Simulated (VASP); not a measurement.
# GaN (Fm-3m) in VASP: a series of runs, part 2 of 2

VASP 6.6.1. The steps go on from the part before.

## (3) G0W0 quasiparticle levels, PBE

POSCAR reads:

```
GaN
1.0
    0.0000000000      2.1085152350      2.1085152350
    2.1085152350      0.0000000000      2.1085152350
    2.1085152350      2.1085152350      0.0000000000
Ga N
1 1
Direct
    0.0000000000      0.0000000000      0.0000000000
    0.5000000000      0.5000000000      0.5000000000
```

INCAR.step1 reads:

```
SYSTEM = GaN
  PREC = Accurate
  ENCUT = 500
  EDIFF = 1E-8
  ISMEAR = 0
  SIGMA = 0.01
  LREAL = .FALSE.
  LASPH = .TRUE.
  NELM = 100
  ALGO = Normal
  LWAVE = .TRUE.
  LCHARG = .FALSE.
  GGA = PE
```

INCAR.step2 reads:

```
SYSTEM = GaN
  PREC = Accurate
  ENCUT = 500
  EDIFF = 1E-8
  ISMEAR = 0
  SIGMA = 0.01
  LREAL = .FALSE.
  LASPH = .TRUE.
  NELM = 1
  ALGO = Exact
  LWAVE = .TRUE.
  LCHARG = .FALSE.
  GGA = PE
  NBANDS = 69
  LOPTICS = .TRUE.
  ISTART = 1
```

INCAR.step3 reads:

```
SYSTEM = GaN
  PREC = Accurate
  ENCUT = 500
  EDIFF = 1E-8
  ISMEAR = 0
  SIGMA = 0.01
  LREAL = .FALSE.
  LASPH = .TRUE.
  ALGO = EVGW0
  LWAVE = .FALSE.
  LCHARG = .FALSE.
  GGA = PE
  NELMGW = 1
  NBANDS = 69
  ENCUTGW = 80.0
  NOMEGA = 48
  PRECFOCK = Fast
  ISTART = 1
  NBANDSGW = 17
```

KPOINTS reads:

```
regular mesh
0
G
  4 4 4
  0 0 0
```

Potentials or basis: VASP PAW PBE potentials, release 64 (Ga_d_GW, N_GW).

Launch:

```console
$ cat potpaw_PBE.64/Ga_d_GW/POTCAR potpaw_PBE.64/N_GW/POTCAR > POTCAR
$ cp INCAR.step1 INCAR
$ mpirun -np 1 vasp_std > vasp.out
$ cp INCAR.step2 INCAR
$ mpirun -np 1 vasp_std > vasp.out
$ cp INCAR.step3 INCAR
$ mpirun -np 1 vasp_std > vasp.out
```

OUTCAR:

```text
SYSTEM = GaN
   PREC = Accurate
   ENCUT = 500
   EDIFF = 1E-8
   ISMEAR = 0
   LREAL = .FALSE.
   LASPH = .TRUE.
   GGA = PE
   NELMGW = 1
   ENCUTGW = 80.0
   PRECFOCK = Fast
   ISTART = 1

 ion  position               nearest neighbor table
   1  0.000  0.000  0.000-   2 2.11   2 2.11   2 2.11   2 2.11   2 2.11   2 2.11
   2  0.500  0.500  0.500-   1 2.11   1 2.11   1 2.11   1 2.11   1 2.11   1 2.11

  LATTYP: Found a face centered cubic cell.
 ALAT       =     4.2170304700

  Lattice vectors:

 A1 = (   0.0000000000,   2.1085152350,   2.1085152350)
 A2 = (   2.1085152350,   0.0000000000,   2.1085152350)
 A3 = (   2.1085152350,   2.1085152350,   0.0000000000)

Analysis of symmetry for initial positions (statically):
=====================================================================
 Subroutine PRICEL returns:
 Original cell was already a primitive cell.

[... 126 lines left out ...]
  Fermi-wavevector in a.u.,A,eV,Ry     =   1.615024  3.051952 35.488101  2.608302
  Thomas-Fermi vector in A             =   2.709838
   LORBIT       =      0    0 simple, 1 ext, 2 COOP (PROOUT), +10 PAW based schemes
   GGA     = PE    functional components
   LHFCALC =     T    Hartree Fock is set to
   PRECFOCK=fast      Normal, Fast or Accurate (Low or Medium for compatibility)
   ENCUT4O =  -1.0   cutoff for four orbital integrals eV
   NKREDX  =     1    reduce k-point grid by
   NKREDY  =     1    reduce k-point grid by
   NKREDZ  =     1    reduce k-point grid by
   AEXX    =    1.0000 exact exchange contribution
   HFSCREEN=    0.0000 screening length (either q_TF or 0.3 A-1)
   HFSCREENC=   0.0000 screening length for correlation (either q_TF or 0.3 A-1)
   ENCUTFOCK=  -1.0 apply spherical cutoff to Coloumb kernel
   IVDW    =     0    specifies the selected vdW correction
   LEPSILON=     F    determine dielectric tensor
   LRPA    =     F    only Hartree local field effects (RPA)
   LRPAFORCE           =     F    calculate RPA forces
   ENCUTGW             =  80.0    cutoff for response function in eV
   ENCUTGWSOFT         =  64.0    soft cutoff for Coulomb kernel in GW response function in eV
   ENCUTLF             =  -1.0    cutoff for local field effects
   NELMGW              =     1    number of iterations in solving QP/BSE equation
   NELMHF              =     1    number of iterations in the inner HF iteration
   NKREDLFX            =     1    NKREDLFY  =   1   NKREDLFZ  =   1
 non-spin polarized calculation
 Gauss-broadening in eV      SIGMA  =   0.01
  energy-cutoff  :      500.00
  volume of cell :       18.75
 maximum number of plane-waves:       531
 NGX is ok and might be reduce to    24
  NGX = 12; NGY = 12; NGZ = 12
   NGX = 11   NGY = 11   NGZ = 11
 maximum number of plane-waves:        34
 NGX is ok and might be reduce to    10

 QP shifts <psi_nk| G(iteration)W_0 |psi_nk>: iteration 1
 for sc-GW calculations column KS-energies equals QP-energies in previous step
 and V_xc(KS)=  KS-energies - (<T + V_ion + V_H > + <T+V_H+V_ion>^1  + <V_x>^1)

 k-point   1 :       0.0000    0.0000    0.0000
  band No.  KS-energies  QP-energies   sigma(KS)   V_xc(KS)     V^pw_x(r,r')   Z            occupation Imag(sigma)

      1      -9.5544     -10.4168     -15.7338     -14.5245     -24.3765       0.7131       2.0000       1.3893
      2      -6.3393      -9.8074     -26.3476     -21.6467     -34.9668       0.7378       2.0000       0.2514
      3      -6.3393      -9.8074     -26.3476     -21.6467     -34.9668       0.7378       2.0000       0.2514
      4      -6.3393      -9.8074     -26.3476     -21.6467     -34.9668       0.7378       2.0000       0.2514
      5      -6.2413      -9.8109     -26.6825     -21.8506     -35.4549       0.7388       2.0000       0.2998
      6      -6.2413      -9.8109     -26.6825     -21.8506     -35.4549       0.7388       2.0000       0.2998
[... 143 lines left out ...]
      3      -6.3318      -9.7684     -26.2038     -21.5467     -34.8067       0.7379       2.0000       0.2606
      4      -6.3150      -9.8052     -26.4441     -21.7032     -35.2414       0.7362       2.0000       0.3222
      5      -6.0538      -9.5723     -26.7355     -21.9805     -35.3906       0.7400       2.0000       0.2461
      6      -3.4507      -5.3057     -22.3337     -19.8340     -30.3625       0.7421       2.0000       0.5845
[... 9 lines left out ...]
     16      35.0817      36.2002     -13.0907     -14.4328      -5.9185       0.8334       0.0000      -1.4229
     17      37.5524      38.8075     -12.7718     -14.2965      -4.6380       0.8232       0.0000      -1.8653
```

OUTCAR.step1:

```text
SYSTEM = GaN
   PREC = Accurate
   ENCUT = 500
   EDIFF = 1E-8
   ISMEAR = 0
   LREAL = .FALSE.
   LASPH = .TRUE.
[... 330 lines left out ...]
      0.00000      0.00000      0.00000         0.000000     -0.000000      0.000000
      2.10852      2.10852      2.10852        -0.000000      0.000000     -0.000000
 -----------------------------------------------------------------------------------
    total drift:                                0.000000     -0.000000     -0.000000

  FREE ENERGIE OF THE ION-ELECTRON SYSTEM (eV)
  ---------------------------------------------------
  free  energy   TOTEN  =       -11.0528745834 eV

  energy  without entropy=      -11.0528745834  energy(sigma->0) =      -11.05287458
```

OUTCAR.step2:

```text
SYSTEM = GaN
   PREC = Accurate
   ENCUT = 500
   EDIFF = 1E-8
[... 730 lines left out ...]
  --------------------------------------------------------------------------------------------------------------
     0.00000    12.85736    12.85736    12.85736    -0.00000    -0.00000    -0.00000
     1.62673    14.74163    14.74163    14.74163    -0.00000    -0.00000    -0.00000
     3.25346    18.19110    18.19110    18.19110    -0.00000    -0.00000    -0.00000
     4.88018    21.71231    21.71231    21.71231    -0.00000    -0.00000     0.00000
     6.50691     4.61175     4.61175     4.61175     0.00000     0.00000    -0.00000
     8.13364    -5.08163    -5.08163    -5.08163     0.00000     0.00000     0.00000
[... 92 lines left out ...]
   159.41930     0.95545     0.95545     0.95545     0.00000     0.00000    -0.00000
   161.04602     0.95653     0.95653     0.95653     0.00000     0.00000    -0.00000
```

Run time: 35 s. Hardware: 1 thread of Intel Xeon Platinum 8488C (Sapphire Rapids), shared host; peak memory 0.18 GiB.

Results:

| Item | Value |
| --- | --- |
| Band gap on the k mesh, mean-field level | 0.72 eV, indirect (least direct gap 2.80 eV) |
| Quasiparticle gap | 1.53 eV |
| Least direct quasiparticle gap | 3.64 eV |

Mean-field levels at points of the mesh, in eV from the valence-band top:
```tsv
k point	band 7	band 8	band 9	band 10	band 11	band 12
(0.00, 0.00, 0.00)	-0.34	-0.34	-0.34	2.46	14.75	14.75
(0.50, 0.00, 0.00)	-8.19	0.00	0.00	4.84	9.22	9.22
(0.50, 0.50, 0.00)	-7.05	-2.91	-2.91	0.72	7.91	12.17
```

Caveat: the k points lie up to 0.65 Å⁻¹ apart; screening cutoff and mesh are small and nothing is extrapolated, so the quasiparticle values aren't converged.

Checking the settings:

There is a warning in the output of the VASP run above:

```
Automatic setting of frequency mesh for GW failed. Frequency mesh
properly not suitable for determining QP energies. Consider
increasing number of kpoints.
```

The frequency grid, with NOMEGA = 48 and OMEGAMAX left to VASP, is too coarse for a Kohn–Sham gap of 0.72 eV. The warning speaks of k-points, but it appears when OMEGAMAX/NOMEGA is more than about half the Kohn–Sham gap, and a denser frequency grid ends it on the same k mesh.

The run was repeated with these lines in the INCAR, all else as before:

```
NOMEGA = 96
OMEGAMAX = 30
```

The warning no longer appears. A third run, with NOMEGA = 192, tests whether that is enough.

|  | first run | second run | third run |
| --- | --- | --- | --- |
| quasiparticle gap (eV) | 1.53 | 1.55 | 1.53 |
| least direct quasiparticle gap (eV) | 3.64 | 3.62 | 3.61 |

Here the coarse grid did little harm: the three values of the gap lie within 0.02 eV, and those of the direct gap within 0.03 eV. That could only be known by checking. The k mesh, the bands and the response cutoff are unchanged, so this says nothing about their convergence.

All runs used VASP 6.6.1, the later ones in a build with local bug fixes that don't change this comparison. The second took 31 s on one core of an Intel Xeon 6975P-C, on a shared host.
